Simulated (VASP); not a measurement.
# Al2GaP2 (P4mm) in VASP: a series of runs, part 2 of 2

VASP 6.6.1. The steps go on from the part before.

### 4 Relaxation of cell and atoms, PBE

This run uses another cell than the first one, of 19.98 Å³/atom, 0.985 times its volume.

INCAR reads:

```
SYSTEM = Al2GaP2
ALGO = Normal
EDIFF = 1E-7
EDIFFG = -0.04
ENCUT = 600
GGA = PE
IBRION = 2
ISIF = 3
ISMEAR = 0
LASPH = .True.
LCHARG = .False.
LREAL = .False.
LWAVE = .False.
NELM = 100
NSW = 90
PREC = Accurate
SIGMA = 0.1
```

KPOINTS reads:

```
k-points
0
Gamma
  6 6 2
  0 0 0
```

POSCAR reads:

```
Al2GaP2
1.0
    3.3674550740      0.0000000000      0.0000000000
    0.0000000000      3.3674550740      0.0000000000
    0.0000000000      0.0000000000      8.8099382987
Al Ga P
2 1 2
Direct
    0.0000000000      0.0000000000      0.4043774045
    0.5000000000      0.5000000000      0.0542512286
    0.5000000000      0.5000000000      0.5328852650
    0.0000000000      0.0000000000      0.1352637335
    0.5000000000      0.5000000000      0.7930428784
```

Potentials or basis: VASP PAW PBE potentials, release 64 (Al, Ga_d, P).

On the command line:

```bash
$ cat potpaw_PBE.64/Al/POTCAR potpaw_PBE.64/Ga_d/POTCAR potpaw_PBE.64/P/POTCAR > POTCAR
$ mpirun -np 1 vasp_std > vasp.out
```

OUTCAR:

```text
SYSTEM = Al2GaP2
   EDIFF = 1E-7
   EDIFFG = -0.04
   ENCUT = 600
   GGA = PE
   IBRION = 2
   ISIF = 3
   ISMEAR = 0
   LASPH = .True.
   LREAL = .False.
   NELM = 100
   NSW = 90
   PREC = Accurate

 ion  position               nearest neighbor table
   1  0.000  0.000  0.404-   4 2.37   3 2.64   3 2.64   3 2.64   3 2.64
   2  0.500  0.500  0.054-   5 2.30   4 2.49   4 2.49   4 2.49   4 2.49
   3  0.500  0.500  0.533-   5 2.29   1 2.64   1 2.64   1 2.64   1 2.64
   4  0.000  0.000  0.135-   1 2.37   2 2.49   2 2.49   2 2.49   2 2.49
   5  0.500  0.500  0.793-   3 2.29   2 2.30

  LATTYP: Found a simple tetragonal cell.
 ALAT       =     3.3674550740
 C/A-ratio  =     2.6162006931

  Lattice vectors:

 A1 = (   3.3674550740,   0.0000000000,   0.0000000000)
 A2 = (   0.0000000000,   3.3674550740,   0.0000000000)
 A3 = (   0.0000000000,   0.0000000000,   8.8099382987)

Analysis of symmetry for initial positions (statically):
=====================================================================
 Subroutine PRICEL returns:
 Original cell was already a primitive cell.

 Routine SETGRP: Setting up the symmetry group for a
 simple tetragonal supercell.

 Subroutine GETGRP returns: Found  8 space group operations
 (whereof  8 operations were pure point group operations)
 out of a pool of 16 trial point group operations.

The static configuration has the point symmetry C_4v.

Analysis of symmetry for dynamics (positions and initial velocities):
=====================================================================
 Subroutine PRICEL returns:
 Original cell was already a primitive cell.

 Routine SETGRP: Setting up the symmetry group for a
 simple tetragonal supercell.

 Subroutine GETGRP returns: Found  8 space group operations
 (whereof  8 operations were pure point group operations)
 out of a pool of 16 trial point group operations.

The dynamic configuration has the point symmetry C_4v.

 Subroutine INISYM returns: Found  8 space group operations
 (whereof  8 operations are pure point group operations),
[... 106 lines left out ...]
   TEBEG  =    0.0;   TEEND  =   0.0 temperature during run
   PSTRESS=    0.0 pullay stress
   NELECT =      29.0000    total number of electrons
   NUPDOWN=      -1.0000    fix difference up-down
   EMIN   =  10.00;   EMAX   =-10.00  energy-range for DOS
   EFERMI =   0.00;   METHOD = LEGACY
   ISMEAR =     0;   SIGMA  =   0.10  broadening in eV -4-tet -1-fermi 0-gaus
   EFERMI_NEDOS =   21; number of points for ismear=-14 and -15
   IALGO  =     38    algorithm
   IMIX   =      4    mixing-type and parameters
     AMIX     =   0.40;   BMIX     =  1.00
     AMIX_MAG =   1.60;   BMIX_MAG =  1.00
  volume/ion in A,a.u.               =      19.98       134.84
  Fermi-wavevector in a.u.,A,eV,Ry     =   1.083965  2.048397 15.986581  1.174981
  Thomas-Fermi vector in A             =   2.220044
   LORBIT       =      0    0 simple, 1 ext, 2 COOP (PROOUT), +10 PAW based schemes
   GGA     = PE    functional components
   LHFCALC =     F    Hartree Fock is set to
   AEXX    =    0.0000 exact exchange contribution
   IVDW    =     0    specifies the selected vdW correction
   LEPSILON=     F    determine dielectric tensor
   LRPA    =     F    only Hartree local field effects (RPA)
 conjugate gradient relaxation of ions
 non-spin polarized calculation
 Gauss-broadening in eV      SIGMA  =   0.10
  energy-cutoff  :      600.00
  volume of cell :       99.90
 maximum number of plane-waves:      3372
 NGX is ok and might be reduce to    28
   NGX = 13   NGY = 13   NGZ = 35

--------------------------------------- Ionic step        1  -------------------------------------------

 number of electron      29.0000008 magnetization

 Free energy of the ion-electron system (eV)
  ---------------------------------------------------
  ext. energy  EPLUGINS =         0.00000000
  ---------------------------------------------------
  free energy    TOTEN  =       -20.56518105 eV

  energy without entropy =      -20.55466457  energy(sigma->0) =      -20.55992281

------------------------ aborting loop because EDIFF is reached ----------------------------------------

  FORCE on cell =-STRESS in cart. coord.  units (eV):
  Direction    XX          YY          ZZ          XY          YZ          ZX
  --------------------------------------------------------------------------------------
  -------------------------------------------------------------------------------------
  Total        0.2711008      0.2711008     -0.6776082      0.0000000      0.0000000      0.0000000
  in kB        4.3477527      4.3477527    -10.8670770      0.0000000      0.0000000      0.0000000
  external PRESSURE =      -0.7238572 kB  Pullay stress =       0.0000000 kB
[... 260 lines left out ...]
--------------------------------------- Ionic step        8  -------------------------------------------

 number of electron      29.0000010 magnetization

 Free energy of the ion-electron system (eV)
  ---------------------------------------------------
  ext. energy  EPLUGINS =         0.00000000
  ---------------------------------------------------
  free energy    TOTEN  =       -20.59186805 eV

  energy without entropy =      -20.57813270  energy(sigma->0) =      -20.58500038

 E-fermi :   5.3793     XC(G=0):  -9.6764

 val. band max:        5.2946179743   @ k =   0.3333   0.1667   0.5000
 cond. band min:       5.3984900576   @ k =   0.5000   0.0000   0.0000
 fundamental gap:      0.1038720834
 Fermi energy:         5.3792536617

 k-point     1 :       0.0000    0.0000    0.0000
  band No.  band energies     occupation
      1      -9.6640      2.00000
      2      -9.6270      2.00000
      3      -9.5587      2.00000
      4      -9.5331      2.00000
      5      -9.5331      2.00000
      6      -7.2527      2.00000
[... 441 lines left out ...]
  FREE ENERGIE OF THE ION-ELECTRON SYSTEM (eV)
  ---------------------------------------------------
  free  energy   TOTEN  =       -20.5918680509 eV

  energy  without entropy=      -20.5781327007  energy(sigma->0) =      -20.58500038

 reached required accuracy - stopping structural energy minimisation
```

Run time: 1.9 min. Hardware: 1 thread of Intel Xeon 6975P-C (Granite Rapids), shared host; peak memory 0.25 GiB.

What came out:

```yaml
Free_energy: -20.5919 eV
Relaxed_volume: 19.99 Å³/atom
Relaxed_cell: a = 3.383 Å, b = 3.383 Å, c = 8.736 Å, α = 90.00°, β = 90.00°, γ = 90.00°
Space_group_after_relaxing_to_0.05_Å: P4mm (No. 99)
Energy_gained_by_relaxing: 5.3 meV/atom
Ionic_steps: 8
Pressure_after_relaxing: 0.0 GPa
Largest_force_after_relaxing: 0.039 eV/Å
```

Forces in eV/Å, atoms in the order of the input:
```
Al   0.000  0.000  0.001
Al   0.000  0.000  0.001
Ga   0.000  0.000  0.039
P    0.000  0.000 -0.020
P    0.000  0.000 -0.022
```

Stress tensor (GPa, compression positive):
```
 0.03  0.00  0.00
 0.00  0.03  0.00
 0.00  0.00 -0.13
```

Step by step:
| step | energy change (eV) | largest force (eV/Å) | pressure (GPa) | volume (Å³) |
| --- | --- | --- | --- | --- |
| 1 | 0.0000 | 0.5213 | -0.07 | 99.90 |
| 2 | -0.0159 | 0.2910 | 0.23 | 99.77 |
| 3 | -0.0166 | 0.2749 | 0.17 | 99.79 |
| 4 | -0.0219 | 0.1230 | -0.12 | 100.06 |
| 5 | -0.0226 | 0.1292 | -0.26 | 100.20 |
| 6 | -0.0259 | 0.0827 | 0.03 | 99.89 |
| 7 | -0.0261 | 0.1031 | 0.13 | 99.78 |
| 8 | -0.0267 | 0.0389 | -0.02 | 99.97 |

Final structure:
```
Al Ga P
1.0
     3.38292    0.00000    0.00000
     0.00000    3.38292    0.00000
     0.00000    0.00000    8.73572
Al Ga P
2 1 2
Direct
  0.00000 0.00000 0.40043
  0.50000 0.50000 0.06241
  0.50000 0.50000 0.53128
  0.00000 0.00000 0.13353
  0.50000 0.50000 0.79216
```

Caveat: the bands computed are all filled at some k points, so no gap is given.

### 5 Relaxation of cell and atoms, PBE

This run uses another cell than the first one, of 20.00 Å³/atom, 0.986 times its volume.

INCAR reads:

```
SYSTEM = Al2GaP2
  ALGO = Normal
  EDIFF = 1E-6
  EDIFFG = -0.01
  ENCUT = 600
  GGA = PE
  IBRION = 2
  ISIF = 3
  ISMEAR = 0
  LASPH = .True.
  LCHARG = .False.
  LREAL = .False.
  LWAVE = .False.
  NELM = 60
  NSW = 100
  PREC = Accurate
  SIGMA = 0.1
```

KPOINTS reads:

```
k-points
0
Gamma
  12 12 4
  0 0 0
```

POSCAR reads:

```
Al2GaP2
1.0
    3.3836334735      0.0000000000      0.0000000000
    0.0000000000      3.3836334735      0.0000000000
    0.0000000000      0.0000000000      8.7342366251
Al Ga P
2 1 2
Direct
    0.0000000000      0.0000000000      0.4004671773
    0.5000000000      0.5000000000      0.0622996661
    0.5000000000      0.5000000000      0.5316130445
    0.0000000000      0.0000000000      0.1333160325
    0.5000000000      0.5000000000      0.7921245895
```

On the command line:

```bash
$ cat potpaw_PBE.64/Al/POTCAR potpaw_PBE.64/Ga_d/POTCAR potpaw_PBE.64/P/POTCAR > POTCAR
$ mpirun -np 1 vasp_std > vasp.out
```

It took 6.6 min on 1 thread of Intel Xeon 6975P-C (Granite Rapids), shared host; peak memory 0.36 GiB.

It converged, with:

| Quantity | Value |
| --- | --- |
| Free energy | -20.6541 eV |
| Relaxed volume | 19.99 Å³/atom |
| Relaxed cell | a = 3.373 Å, b = 3.373 Å, c = 8.786 Å, α = 90.00°, β = 90.00°, γ = 90.00° |
| Space group after relaxing (to 0.05 Å) | P4mm (No. 99) |
| Energy gained by relaxing | 1.6 meV/atom |
| Ionic steps | 12 |
| Pressure after relaxing | 0.0 GPa |
| Largest force after relaxing | 0.005 eV/Å |

Forces in eV/Å, atoms in the order of the input:
```
Al   0.000  0.000 -0.005
Al   0.000  0.000  0.005
Ga   0.000  0.000 -0.001
P    0.000  0.000  0.005
P    0.000  0.000 -0.004
```

Step by step:
```tsv
step	energy change (eV)	largest force (eV/Å)	pressure (GPa)	volume (Å³)
1	0.0000	0.3021	0.09	100.00
2	-0.0050	0.1964	-0.22	100.16
3	-0.0056	0.1711	-0.15	100.12
4	-0.0069	0.0763	0.05	99.89
5	-0.0071	0.0586	0.12	99.79
6	-0.0072	0.0627	0.14	99.76
7	-0.0077	0.0507	-0.02	99.94
8	-0.0077	0.0452	-0.07	100.02
9	-0.0079	0.0182	0.03	99.92
10	-0.0079	0.0158	0.05	99.89
11	-0.0079	0.0163	0.04	99.88
12	-0.0079	0.0048	-0.03	99.96
```

Final structure:
```xyz
5
Lattice="3.3729 0.0000 0.0000 0.0000 3.3729 0.0000 0.0000 0.0000 8.7864" Properties=species:S:1:pos:R:3 pbc="T T T"
Al    0.0000    3.3729    3.4946
Al    1.6864    1.6864    0.5588
Ga    1.6864    1.6864    4.6736
P     0.0000    3.3729    1.1607
P     1.6864    1.6864    6.9808
```

Levels at points of the mesh, in eV from the Fermi level:
```
           k point  band 11  band 12  band 13  band 14  band 15  band 16  band 17  band 18
(0.00, 0.00, 0.00)    -1.26    -1.26     1.03     1.03     1.79     2.51     2.62     2.62
(0.50, 0.00, 0.00)    -4.11    -2.62    -1.51     0.05     0.40     1.52     2.18     4.53
(0.50, 0.50, 0.00)    -3.13    -2.95    -2.95    -2.95    -1.84    -1.84    -0.32    -0.14
(0.00, 0.00, 0.50)    -1.25    -1.25     0.48     0.89     0.89     1.96     2.93     2.93
(0.50, 0.00, 0.50)    -3.65    -3.18    -2.74     0.05     1.53     2.59     3.29     3.87
(0.50, 0.50, 0.50)    -3.24    -3.24    -3.15    -2.11    -1.33    -1.30    -1.30    -0.21
```

Caveat: the bands computed are all filled at some k points, so no gap is given.

### 6 Overview

```csv
task,cell,k mesh,cutoff (eV),pressure (GPa),relaxed volume (Å³/atom),largest force (eV/Å)
relaxation of cell and atoms,"relaxed from a = 3.868, b = 3.868, c = 6.780 Å, 5 atoms",4 × 4 × 4,600,0.0,19.97,-
single point,"a = 3.373, b = 3.373, c = 8.785 Å, 5 atoms",12 × 12 × 4,520,0.0,-,0.01
relaxation of cell and atoms,"relaxed from a = 3.367, b = 3.367, c = 8.810 Å, 5 atoms",6 × 6 × 2,600,0.0,19.99,0.04
relaxation of cell and atoms,"relaxed from a = 3.384, b = 3.384, c = 8.734 Å, 5 atoms",12 × 12 × 4,600,0.0,19.99,-
```

Alike in all rows: level PBE; potentials or basis VASP PAW PBE potentials, release 64 (Al, Ga_d, P); no spin polarisation; smearing gaussian 0.1 eV.

Caveats: some runs use coarse meshes; the bands computed are all filled at some k points, so no gap is given (some runs).

Total energies depend on the potentials used, so only differences within one code and one set of settings carry meaning.

A closer look at the VASP input:

There is a warning in the output of some of the VASP runs behind these results:

```
Your highest band is occupied at some k-points! Unless you are
performing a calculation for an insulator or semiconductor, without
unoccupied bands, you have included TOO FEW BANDS!! Please increase
the parameter NBANDS in file INCAR to ensure that the highest band
is unoccupied at all k-points. It is always recommended to include
a few unoccupied bands to accelerate the convergence of
molecular-dynamics runs (even for insulators or semiconductors),
since the presence of unoccupied bands improves wavefunction
prediction and helps to suppress 'band-crossings'.
```

With so few bands the highest one wasn't always empty. A run without an empty band can't tell whether further states should be occupied, and if they should, its results are off.

Each run in the table below was done again with the change shown and all else as before. The warning no longer appears. No other runs are compared here.

| run | change | quantity | first run | second run |
| --- | --- | --- | --- | --- |
| Al2GaP2, PBE, 4×4×4 mesh; its input isn't in this part, but step 6 uses its results | NBANDS default → 26 | relaxed volume per atom (Å³) | 19.97 | 19.96 |
| step 5: Al2GaP2, PBE, 12×12×4 mesh | NBANDS default → 26 | relaxed volume per atom (Å³) | 19.99 | 19.99 |
| step 4: Al2GaP2, PBE, 6×6×2 mesh | NBANDS default → 26 | relaxed volume per atom (Å³) | 19.99 | 19.99 |

The values in the table hardly move, which could only be known by checking.

All runs used VASP 6.6.1, the later ones in a build with local bug fixes. The second runs took 113 s to 8.7 min each on one core of an Intel Xeon, on a shared host.
